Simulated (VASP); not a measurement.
# GaN (F-43m) in VASP: a series of runs, part 2 of 2

VASP 6.6.1. Earlier steps stand in the parts before.

### 3 Dielectric tensor, r2SCAN (strain +4.0%)

Input file INCAR:

```
ALGO     = Normal         # electronic algorithm
EDIFF    = 1E-8           # SCF threshold, eV
ENCUT    = 520            # plane-wave cutoff, eV
ISIF     = 2              # what is computed and relaxed
ISMEAR   = 0              # smearing method
LASPH    = True           # aspherical terms in the spheres
LCALCEPS = True         
LCHARG   = False          # write CHGCAR
LMIXTAU  = True         
LREAL    = False          # projectors in reciprocal space
LWAVE    = False          # write WAVECAR
METAGGA  = R2SCAN         # meta-GGA
NELM     = 100            # most SCF steps
PREC     = Accurate       # precision mode
SIGMA    = 0.01           # smearing width, eV
```

Input file KPOINTS:

```
k-points
0
Gamma
  8 8 8
```

Input file POSCAR:

```
GaN
1.0
    0.0000000000      2.3389106427      2.3389106427
    2.3389106427      0.0000000000      2.3389106427
    2.3389106427      2.3389106427      0.0000000000
Ga N
1 1
Direct
    0.0000000000      0.0000000000      0.0000000000
    0.2500000000      0.2500000000      0.2500000000
```

Potentials or basis: VASP PAW PBE potentials, release 64 (Ga_d, N).

Command:

```console
$ cat potpaw_PBE.64/Ga_d/POTCAR potpaw_PBE.64/N/POTCAR > POTCAR
$ mpirun -np 1 vasp_std > vasp.out
```

OUTCAR:

```text
EDIFF = 1E-8
   ENCUT = 520
   ISIF = 2
   ISMEAR = 0
   LASPH = True
   LREAL = False
   METAGGA = R2SCAN
   NELM = 100
   PREC = Accurate

 ion  position               nearest neighbor table
   1  0.000  0.000  0.000-   2 2.03   2 2.03   2 2.03   2 2.03
   2  0.250  0.250  0.250-   1 2.03   1 2.03   1 2.03   1 2.03

  LATTYP: Found a face centered cubic cell.
 ALAT       =     4.6778212854

  Lattice vectors:

 A1 = (   0.0000000000,   2.3389106427,   2.3389106427)
 A2 = (   2.3389106427,   0.0000000000,   2.3389106427)
 A3 = (   2.3389106427,   2.3389106427,   0.0000000000)

Analysis of symmetry for initial positions (statically):
=====================================================================
 Subroutine PRICEL returns:
 Original cell was already a primitive cell.

 Routine SETGRP: Setting up the symmetry group for a
 face centered cubic supercell.

 Subroutine GETGRP returns: Found 24 space group operations
 (whereof 24 operations were pure point group operations)
 out of a pool of 48 trial point group operations.

The static configuration has the point symmetry T_d .

Analysis of symmetry for dynamics (positions and initial velocities):
=====================================================================
 Subroutine PRICEL returns:
 Original cell was already a primitive cell.

 Routine SETGRP: Setting up the symmetry group for a
 face centered cubic supercell.

 Subroutine GETGRP returns: Found 24 space group operations
 (whereof 24 operations were pure point group operations)
 out of a pool of 48 trial point group operations.

[... 530 lines left out ...]
      4      -9.6899      2.00000
      5      -9.6533      2.00000
      6      -8.2850      2.00000
      7      -2.0419      2.00000
      8       1.1295      2.00000
      9       2.3079      2.00000
     10   10000.0000      0.00000
     11   10000.0000      0.00000
     12   10000.0000      0.00000
     13   10000.0000      0.00000

 [... further k-points ...]

------------------------ aborting loop because EDIFF is reached ----------------------------------------

            Ionic dipole moment: p[ion]=(     5.84728     5.84728     5.84728 ) |e| Angst

 Total electronic dipole moment: p[elc]=(     0.00233     0.00233     0.00957 ) |e| Angst

 MACROSCOPIC STATIC DIELECTRIC TENSOR (including local field effects)
 ------------------------------------------------------
           6.120148     0.000000     0.000000
           0.000000     6.120148     0.000000
           0.000000     0.000000     6.120148
 ------------------------------------------------------

 PIEZOELECTRIC TENSOR (including local field effects) (e Angst)
          XX          YY          ZZ          XY          YZ          ZX
  --------------------------------------------------------------------------------
  x     0.00000     0.00000     0.00000     0.00000    -1.64632     0.00000
  y    -0.00000     0.00000    -0.00000    -0.00000     0.00000    -1.64632
  z     0.00000     0.00000     0.00000    -1.64632    -0.00000     0.00000

 PIEZOELECTRIC TENSOR (including local field effects) (C/m^2)
          XX          YY          ZZ          XY          YZ          ZX
  --------------------------------------------------------------------------------
  x     0.00000     0.00000     0.00000     0.00000    -1.03075     0.00000
  y    -0.00000     0.00000    -0.00000    -0.00000     0.00000    -1.03075
  z     0.00000     0.00000     0.00000    -1.03075    -0.00000     0.00000

 BORN EFFECTIVE CHARGES (including local field effects) (in |e|, cummulative output)
 ---------------------------------------------------------------------------------
 ion    1
    1     2.73111     0.00000    -0.00000
    2     0.00000     2.73111     0.00000
    3     0.00000     0.00000     2.73111
 ion    2
    1    -2.73111     0.00000     0.00000
    2     0.00000    -2.73111     0.00000
    3    -0.00000    -0.00000    -2.73111

  FORCE on cell =-STRESS in cart. coord.  units (eV):
  Direction    XX          YY          ZZ          XY          YZ          ZX
  --------------------------------------------------------------------------------------
  -------------------------------------------------------------------------------------
  Total       -2.7473927     -2.7473927     -2.7473927      0.0000000      0.0000000     -0.0000000
  in kB     -172.0126721   -172.0126721   -172.0126721      0.0000000      0.0000000     -0.0000000
  external PRESSURE =    -172.0126721 kB  Pullay stress =       0.0000000 kB

 VOLUME and BASIS-vectors are now :
 -----------------------------------------------------------------------------
  energy-cutoff  :      520.00
  volume of cell :       25.59
      direct lattice vectors                 reciprocal lattice vectors
     0.000000000  2.338910643  2.338910643    -0.213774734  0.213774734  0.213774734
     2.338910643  0.000000000  2.338910643     0.213774734 -0.213774734  0.213774734
     2.338910643  2.338910643  0.000000000     0.213774734  0.213774734 -0.213774734

 POSITION                                       TOTAL-FORCE (eV/Angst)
 -----------------------------------------------------------------------------------
      0.00000      0.00000      0.00000         0.000000     -0.000000     -0.000000
      1.16946      1.16946      1.16946        -0.000000      0.000000      0.000000
 -----------------------------------------------------------------------------------
    total drift:                                0.000028      0.000028      0.000028

  FREE ENERGIE OF THE ION-ELECTRON SYSTEM (eV)
  ---------------------------------------------------
  free  energy   TOTEN  =       -21.7376951085 eV

  energy  without entropy=      -21.7376951085  energy(sigma->0) =      -21.73769511
```

OSZICAR:

```text
N       E                     dE             d eps       ncg     rms          rms(c)
DAV:   1     0.790545665531E+02    0.79055E+02   -0.10076E+04   794   0.245E+03
DAV:   2    -0.186390644062E+02   -0.97694E+02   -0.93067E+02   859   0.361E+02
DAV:   3    -0.264168651651E+02   -0.77778E+01   -0.77259E+01   879   0.923E+01
[... lines left out ...]
DMP:  17    -0.217376950382E+02   -0.28005E-07   -0.23103E-07  1950   0.241E-07   0.648E-07
DMP:  18    -0.217376950598E+02   -0.21589E-07   -0.17939E-07  1950   0.187E-07   0.503E-07
DMP:  19    -0.217376950766E+02   -0.16802E-07   -0.14053E-07  1950   0.147E-07   0.394E-07
DMP:  20    -0.217376950898E+02   -0.13179E-07   -0.11081E-07  1950   0.116E-07   0.310E-07
DMP:  21    -0.217376951002E+02   -0.10401E-07   -0.87785E-08  1950   0.918E-08   0.246E-07
DMP:  22    -0.217376951085E+02   -0.82518E-08   -0.69850E-08  1950   0.732E-08   0.195E-07
   1 F= -.21737695E+02 E0= -.21737695E+02  d E =-.819539E-16
```

stdout:

```text
POSCAR found type information on POSCAR GaN
 POSCAR found :  2 types and       2 ions
 scaLAPACK will be used
 -----------------------------------------------------------------------------
|                                                                             |
[... 110 lines left out ...]
 p_tot=(  0.585E+01  0.586E+01  0.585E+01 )
dp_tot=(  0.141E-05  0.627E-02  0.169E-05 )  diag[e(oo)]=(    ---    5.43073    ---   )
 p_tot=(  0.585E+01  0.586E+01  0.585E+01 )
dp_tot=(  0.150E-05  0.650E-02  0.180E-05 )  diag[e(oo)]=(    ---    5.59820    ---   )
 p_tot=(  0.585E+01  0.586E+01  0.585E+01 )
dp_tot=(  0.157E-05  0.661E-02  0.187E-05 )  diag[e(oo)]=(    ---    5.67266    ---   )
 p_tot=(  0.585E+01  0.586E+01  0.585E+01 )
dp_tot=(  0.163E-05  0.672E-02  0.192E-05 )  diag[ [...]
```

Wall time 39 min (1 thread of Intel Xeon 6975P-C (Granite Rapids), shared host); peak memory 0.33 GiB.

Results:

```yaml
Band_gap_on_the_k_mesh: 1.38 eV
Electronic_dielectric_tensor_diagonal: 6.12
Born_charges_mean_of_the_diagonal: Ga +2.73; N -2.73 e
```

Electronic dielectric tensor:
```
6.12 0.00 0.00
0.00 6.12 0.00
0.00 0.00 6.12
```

Born effective charge tensors (e):
atom 1, Ga
```
2.73 0.00 0.00
0.00 2.73 0.00
0.00 0.00 2.73
```
atom 2, N
```
-2.73  0.00  0.00
 0.00 -2.73  0.00
 0.00  0.00 -2.73
```

Dipole moments of the cell (e·Å, modulo the quantum; the electronic one includes what the last applied field induces): ionic 5.847, 5.847, 5.847; electronic 0.002, 0.002, 0.010

Caveat: the cell differs from its parent crystal (strain +4.0%); the structure was generated, so it needn't be the stable form of GaN; the PAW data sets were made with another functional, which shifts forces and pressure a little.

A second look at the settings:

The output of one of the VASP runs behind these results (GaN, r2SCAN, 8×8×8 mesh) holds a warning:

```
One or more components of EFIELD_PEAD are too large for comfort. In
all probability, you are too near to the onset of Zener tunneling.
Possible SOLUTIONS:
) Choose a smaller electric field.
) Use a less dense grid of k-points.
```

The finite field is too strong for this gap and k mesh. Near the onset of Zener tunnelling the polarised state is no longer stable, and the response needn't be linear. A weaker field also needs a tight EDIFF, as the signal shrinks with it.

So the calculation was run again with this line in the INCAR, all else as before:

```
EFIELD_PEAD = 0.002 0.002 0.002
```

The warning no longer appears.

|  | first run | second run |
| --- | --- | --- |
| electronic dielectric constant, mean of the diagonal | 6.12 | 5.99 |
| largest Born charge in size, mean of the diagonal (e) | 2.73 | 2.73 |

With the change the dielectric constant falls by 0.13 (2.1 %). The weaker field's signal is nearer the noise of the electronic convergence, so the difference is a guide to the uncertainty rather than a correction.

Both runs used VASP 6.6.1, the later one in a build with local bug fixes that don't change this comparison. The second took 15 min on one core of an Intel Xeon 6975P-C, on a shared host.
